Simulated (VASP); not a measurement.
# Ge3B2C3 (P1) in VASP: relaxation of cell and atoms with PBE

Aim: the relaxation of cell and atoms of Ge3B2C3 with PBE.

All numbers are computed with VASP 6.6.1; they aren't measurements. Logs are shortened: lines on timing, memory, paths and dates and some standing lists are left out, and cuts for length are marked.

### Step 1. The structure

The typed cell holds 8 atoms: a = 4.429 Å, b = 4.510 Å, c = 4.557 Å, α = 86.15°, β = 89.61°, γ = 87.91°.

The cell was built by a generator and needn't be a form met in nature.

### Step 2. Relaxation of cell and atoms, PBE

The input, INCAR:

```
PREC = Normal ; ENCUT = 520
EDIFF = 1E-5 ; ISMEAR = 0
SIGMA = 0.15 ; LREAL = Auto
LASPH = True ; NELM = 80
ALGO = Fast ; ISIF = 3
LWAVE = False ; LCHARG = False
GGA = PE ; IBRION = 2
NSW = 110 ; EDIFFG = -0.03
ISYM = 0 ; KPAR = 2
```

The input, KPOINTS:

```
regular mesh
0
Gamma
  5 5 5
```

The input, POSCAR:

```
Ge3B2C3
1.0
    3.0726655000      1.8288954200      2.6131634200
   -3.1303537400      1.7482100400      2.7354940700
   -0.0987197100     -3.6515342400      2.7247423800
Ge B C
3 2 3
Direct
    0.0074509600      0.4801558300      0.4927956200
    0.5173159100      0.9887477200      0.4932925500
    0.4818182900      0.4859051500      0.0342225000
    0.0119394000      0.9664644100      0.9518016000
    0.8342346200      0.7595096100      0.7701640200
    0.2290877200      0.2100724100      0.7824155600
    0.2304955400      0.7587219100      0.1921277600
    0.7609741500      0.2130436400      0.2491197300
```

Potentials or basis: VASP PAW PBE potentials, release 64 (Ge_d, B, C).

Started as:

```bash
$ cat potpaw_PBE.64/Ge_d/POTCAR potpaw_PBE.64/B/POTCAR potpaw_PBE.64/C/POTCAR > POTCAR
$ mpirun -np 2 vasp_std > vasp.out
```

OUTCAR:

```text
PREC = Normal
   ENCUT = 520
   EDIFF = 1E-5
   ISMEAR = 0
   LREAL = Auto
   LASPH = True
   NELM = 80
   ISIF = 3
   GGA = PE
   IBRION = 2
   NSW = 110
   EDIFFG = -0.03
   ISYM = 0

 ion  position               nearest neighbor table
   1  0.007  0.480  0.493-   5 1.98   6 1.98   8 2.04   7 2.07
   2  0.517  0.989  0.493-   8 1.83   5 2.09   6 2.10   7 2.21
   3  0.482  0.486  0.034-   7 1.81   8 1.94   6 2.10   5 2.31
   4  0.012  0.966  0.952-   5 1.53   6 1.64   7 1.68   8 2.10
   5  0.834  0.760  0.770-   4 1.53   1 1.98   2 2.09   3 2.31
   6  0.229  0.210  0.782-   4 1.64   1 1.98   2 2.10   3 2.10
   7  0.230  0.759  0.192-   4 1.68   3 1.81   1 2.07   2 2.21
   8  0.761  0.213  0.249-   2 1.83   3 1.94   1 2.04   4 2.10

IMPORTANT INFORMATION: All symmetrisations will be switched off!
NOSYMM: (Re-)initialisation of all symmetry stuff for point group C_1.

----------------------------------------------------------------------------------------

                                     Primitive cell

  volume of cell :      90.7550

  direct lattice vectors                    reciprocal lattice vectors
     3.072665500  1.828895420  2.613163420     0.162549427  0.091007227  0.127851661
    -3.130353740  1.748210040  2.735494070    -0.160049866  0.095093309  0.121639535
    -0.098719710 -3.651534240  2.724742380     0.004788431 -0.182748998  0.122271556

  length of vectors
     4.428854795  4.509798298  4.557155793     0.225943973  0.222384517  0.219932850

  position of ions in fractional coordinates (direct lattice)
     0.007450960  0.480155830  0.492795620
     0.517315910  0.988747720  0.493292550
     0.481818290  0.485905150  0.034222500
     0.011939400  0.966464410  0.951801600
     0.834234620  0.759509610  0.770164020
     0.229087720  0.210072410  0.782415560
     0.230495540  0.758721910  0.192127760
     0.760974150  0.213043640  0.249119730

  ion indices of the primitive-cell ions
   primitive index   ion index
                 1           1
                 2           2
                 3           3
                 4           4
                 5           5
                 6           6
                 7           7
                 8           8

----------------------------------------------------------------------------------------

 KPOINTS: regular mesh

Automatic generation of k-mesh.
 Grid dimensions read from file:
 generate k-points for:    5    5    5

 Generating k-lattice:

  Cartesian coordinates                     Fractional coordinates (reciprocal lattice)
     0.032509885  0.018201445  0.025570332     0.200000000  0.000000000  0.000000000
    -0.032009973  0.019018662  0.024327907    -0.000000000  0.200000000  0.000000000
     0.000957686 -0.036549800  0.024454311     0.000000000  0.000000000  0.200000000

  Length of vectors
     0.045188795  0.044476903  0.043986570

  Shift w.r.t. Gamma in fractional coordinates (k-lattice)
     0.000000000  0.000000000  0.000000000

 Subroutine IBZKPT returns following result:
 ===========================================

 Found     63 irreducible k-points:

 Following reciprocal coordinates:
            Coordinates               Weight
  0.000000  0.000000  0.000000      1.000000
  0.200000 -0.000000  0.000000      2.000000
  0.400000  0.000000  0.000000      2.000000
  0.000000  0.200000  0.000000      2.000000
  0.200000  0.200000  0.000000      2.000000
  0.400000  0.200000  0.000000      2.000000
[... 16 lines left out ...]
 -0.200000  0.200000  0.200000      2.000000
  0.000000  0.400000  0.200000      2.000000
 [... further k-points ...]
   k-points           NKPTS =     63   k-points in BZ     NKDIM =     63   number of bands    NBANDS=     36
   number of dos      NEDOS =    301   number of ions     NIONS =      8
   total plane-waves  NPLWV =  21952
   dimension x,y,z NGX =    28 NGY =   28 NGZ =   28
   dimension x,y,z NGXF=    56 NGYF=   56 NGZF=   56
   ions per type =               3   2   3
   NGX,Y,Z   is equivalent  to a cutoff of  10.51, 10.32, 10.21 a.u.
   NGXF,Y,Z  is equivalent  to a cutoff of  21.02, 20.64, 20.43 a.u.
 SYSTEM =  unknown system
   PREC   = normal    normal or accurate (medium, high low for compatibility)
   ISTART =      0    job   : 0-new  1-cont  2-samecut
   ICHARG =      2    charge: 1-file 2-atom 10-const
   ISPIN  =      1    spin polarized calculation?
   LNONCOLLINEAR =      F non collinear calculations
   LSORBIT =      F    spin-orbit coupling
   LASPH  =      T    aspherical Exc in radial PAW
   ENCUT  =  520.0 eV  38.22 Ry    6.18 a.u.   8.23  8.39  8.47*2*pi/ulx,y,z
   NELM   =     80;   NELMIN=  2; NELMDL= -5     # of ELM steps
   EDIFF  = 0.1E-04   stopping-criterion for ELM
   LREAL  =      T    real-space projection
   EDIFFG = -.3E-01   stopping-criterion for IOM
   NSW    =    110    number of steps for IOM
   IBRION =      2    ionic relax: 0-MD 1-quasi-New 2-CG
   NFREE  =      1    steps in history (QN), initial steepest desc. (CG)
   ISIF   =      3    stress and relaxation
   ISYM   =      0    0-nonsym 1-usesym 2-fastsym
   POTIM  = 0.5000    time-step for ionic-motion
   TEBEG  =    0.0;   TEEND  =   0.0 temperature during run
   PSTRESS=    0.0 pullay stress
   NELECT =      60.0000    total number of electrons
   NUPDOWN=      -1.0000    fix difference up-down
   EMIN   =  10.00;   EMAX   =-10.00  energy-range for DOS
   EFERMI =   0.00;   METHOD = LEGACY
   ISMEAR =     0;   SIGMA  =   0.15  broadening in eV -4-tet -1-fermi 0-gaus
   EFERMI_NEDOS =   21; number of points for ismear=-14 and -15
   IALGO  =     68    algorithm
   IMIX   =      4    mixing-type and parameters
     AMIX     =   0.40;   BMIX     =  1.00
     AMIX_MAG =   1.60;   BMIX_MAG =  1.00
  volume/ion in A,a.u.               =      11.34        76.56
  Fermi-wavevector in a.u.,A,eV,Ry     =   1.426161  2.695053 27.673349  2.033934
  Thomas-Fermi vector in A             =   2.546467
   LORBIT       =      0    0 simple, 1 ext, 2 COOP (PROOUT), +10 PAW based schemes
   GGA     = PE    functional components
   LHFCALC =     F    Hartree Fock is set to
   AEXX    =    0.0000 exact exchange contribution
   IVDW    =     0    specifies the selected vdW correction
   LEPSILON=     F    determine dielectric tensor
   LRPA    =     F    only Hartree local field effects (RPA)
 conjugate gradient relaxation of ions
 non-spin polarized calculation
 RMM-DIIS sequential band-by-band and
 Gauss-broadening in eV      SIGMA  =   0.15
  energy-cutoff  :      520.00
  volume of cell :       90.75
 maximum number of plane-waves:      2460
   NGX = 17   NGY = 17   NGZ = 17

--------------------------------------- Ionic step        1  -------------------------------------------

 number of electron      59.9999982 magnetization

 Free energy of the ion-electron system (eV)
  ---------------------------------------------------
  ext. energy  EPLUGINS =         0.00000000
  ---------------------------------------------------
  free energy    TOTEN  =       -47.92866099 eV

  energy without entropy =      -47.89194492  energy(sigma->0) =      -47.91030295

------------------------ aborting loop because EDIFF is reached ----------------------------------------

  FORCE on cell =-STRESS in cart. coord.  units (eV):
  Direction    XX          YY          ZZ          XY          YZ          ZX
  --------------------------------------------------------------------------------------
  -------------------------------------------------------------------------------------
  Total        6.3937039      2.6685882      0.1798583     -0.1833215      1.2198483      0.8159175
  in kB      112.8736508     47.1109222      3.1751965     -3.2363344     21.5350488     14.4041064
  external PRESSURE =      54.3865899 kB  Pullay stress =       0.0000000 kB
[... 107 lines left out ...]
  FREE ENERGIE OF THE ION-ELECTRON SYSTEM (eV)
  ---------------------------------------------------
  free  energy   TOTEN  =       -49.3027240145 eV

  energy  without entropy=      -49.2597294592  energy(sigma->0) =      -49.28122674

[... ionic steps 4 to 11 ...]

--------------------------------------- Ionic step       12  -------------------------------------------

 number of electron      60.0000002 magnetization

------------------------ aborting loop because EDIFF is reached ----------------------------------------

  FORCE on cell =-STRESS in cart. coord.  units (eV):
  Direction    XX          YY          ZZ          XY          YZ          ZX
  --------------------------------------------------------------------------------------
  -------------------------------------------------------------------------------------
  Total        0.1530866      0.2296954      0.0027764     -0.0315399     -0.0449050     -0.0054383
  in kB        2.7507801      4.1273486      0.0498878     -0.5667337     -0.8068880     -0.0977193
  external PRESSURE =       2.3093388 kB  Pullay stress =       0.0000000 kB
[... 69 lines left out ...]
  energy  without entropy=      -49.8038266796  energy(sigma->0) =      -49.82544443

--------------------------------------- Ionic step       14  -------------------------------------------

 number of electron      59.9999998 magnetization

 Free energy of the ion-electron system (eV)
  ---------------------------------------------------
  ext. energy  EPLUGINS =         0.00000000
  ---------------------------------------------------
  free energy    TOTEN  =       -49.84785825 eV

  energy without entropy =      -49.80416183  energy(sigma->0) =      -49.82601004

 E-fermi :   6.3303     XC(G=0): -11.5666

 val. band max:        6.3298375182   @ k =   0.0000  -0.0000   0.2000
 cond. band min:       6.3363248591   @ k =  -0.4000   0.4000   0.0000
 fundamental gap:      0.0064873409
 Fermi energy:         6.3302915204

 k-point     1 :       0.0000    0.0000    0.0000
  band No.  band energies     occupation
      1     -17.9194      2.00000
      2     -17.8962      2.00000
      3     -17.8849      2.00000
      4     -17.8541      2.00000
      5     -17.8221      2.00000
      6     -17.8080      2.00000
[... 925 lines left out ...]
     35      11.7184      0.00000
     36      12.2160      0.00000

 [... further k-points ...]

------------------------ aborting loop because EDIFF is reached ----------------------------------------

  FORCE on cell =-STRESS in cart. coord.  units (eV):
  Direction    XX          YY          ZZ          XY          YZ          ZX
  --------------------------------------------------------------------------------------
  -------------------------------------------------------------------------------------
  Total       -0.0973032      0.0079562     -0.0211182     -0.0894361     -0.0117186      0.0314254
  in kB       -1.7442461      0.1426226     -0.3785619     -1.6032219     -0.2100664      0.5633289
  external PRESSURE =      -0.6600618 kB  Pullay stress =       0.0000000 kB
[... 23 lines left out ...]
  FREE ENERGIE OF THE ION-ELECTRON SYSTEM (eV)
  ---------------------------------------------------
  free  energy   TOTEN  =       -49.8478582533 eV

  energy  without entropy=      -49.8041618296  energy(sigma->0) =      -49.82601004

 reached required accuracy - stopping structural energy minimisation
```

Wall time 12 min (2 MPI ranks of Intel Xeon Platinum 8259CL at 2.50GHz (Skylake/Cascade Lake), shared host); peak memory 0.24 GiB.

Results:

- Free energy: -49.8479 eV
- Relaxed volume: 11.17 Å³/atom
- Relaxed cell: a = 4.500 Å, b = 4.462 Å, c = 4.456 Å, α = 88.11°, β = 88.62°, γ = 88.66°
- Space group after relaxing (to 0.05 Å): R3m (No. 160)
- Energy gained by relaxing: 239.9 meV/atom
- Ionic steps: 14
- Pressure after relaxing: -0.1 GPa
- Largest force after relaxing: 0.029 eV/Å
- Band gap on the k mesh: none (metal or under the smearing width)

Forces in eV/Å, atoms in the order of the input:
```
Ge   0.013  0.025 -0.008
Ge   0.014  0.020  0.012
Ge   0.016 -0.011  0.014
B   -0.008  0.009 -0.009
B   -0.015 -0.023 -0.003
C   -0.007 -0.016  0.004
C   -0.016  0.005 -0.013
C    0.003 -0.009  0.002
```

Step by step:
| step | energy change (eV) | largest force (eV/Å) | pressure (GPa) | volume (Å³) |
| --- | --- | --- | --- | --- |
| 1 | 0.0000 | 5.2812 | 5.44 | 90.75 |
| 2 | -1.2175 | 1.6976 | -8.42 | 95.87 |
| 3 | -1.3741 | 1.3464 | -5.89 | 94.20 |
| 4 | -1.7683 | 1.1904 | 0.80 | 89.39 |
| 5 | -1.7724 | 1.1874 | 1.60 | 88.90 |
| 6 | -1.8815 | 0.4594 | 1.52 | 88.54 |
| 7 | -1.8892 | 0.3898 | 1.46 | 88.61 |
| 8 | -1.9103 | 0.1378 | -0.88 | 89.78 |
| 9 | -1.9106 | 0.1369 | -0.52 | 89.65 |
| 10 | -1.9156 | 0.0641 | -0.31 | 89.35 |
| 11 | -1.9165 | 0.0945 | 0.28 | 89.10 |
| 12 | -1.9184 | 0.0782 | 0.23 | 89.16 |
| 13 | -1.9184 | 0.0786 | 0.21 | 89.17 |
| 14 | -1.9192 | 0.0290 | -0.07 | 89.38 |

Final structure:
```
Ge B C
1.0
     3.14353    1.81350    2.66006
    -3.11914    1.78312    2.64657
    -0.01612   -3.58627    2.64494
Ge B C
3 2 3
Direct
  0.00484 0.47303 0.48666
  0.49669 0.97912 0.48672
  0.49659 0.47361 0.99172
  0.01755 0.99024 0.00348
  0.79713 0.76772 0.78003
  0.23635 0.20953 0.77240
  0.23641 0.75961 0.22294
  0.78775 0.20975 0.22200
```

The «fundamental gap» in VASP's log is the distance between the sampled levels on either side of the Fermi energy, which even a metal has on a finite mesh.

A second look at the settings:

The output of the VASP run above holds a warning:

```
You have a (more or less) 'small supercell' and for smaller cells
it is recommended to use the reciprocal-space projection scheme!
The real-space optimization is not efficient for small cells and it
is also less accurate ...
Therefore, set LREAL=.FALSE. in the INCAR file.
```

LREAL = Auto evaluates the projectors on a real-space grid. That approximation is meant to save time in large cells, and LREAL = .FALSE. avoids its error.

The run was repeated with this line in the INCAR, all else as before:

```
LREAL = .FALSE.
```

The warning no longer appears.

|  | first run | second run |
| --- | --- | --- |
| energy per atom, σ → 0 (eV) | -6.2283 | -6.2280 |
| relaxed volume per atom (Å³) | 11.17 | 11.16 |
| relaxed length of the first cell vector (Å) | 4.500 | 4.495 |
| relaxed length of the second cell vector (Å) | 4.462 | 4.460 |
| relaxed length of the third cell vector (Å) | 4.456 | 4.457 |

Here the values hardly move, which could only be known by checking.

Both runs used VASP 6.6.1, the later one in a build with local bug fixes. The second took 11 min on one core of an Intel Xeon 6975P-C, on a shared host.
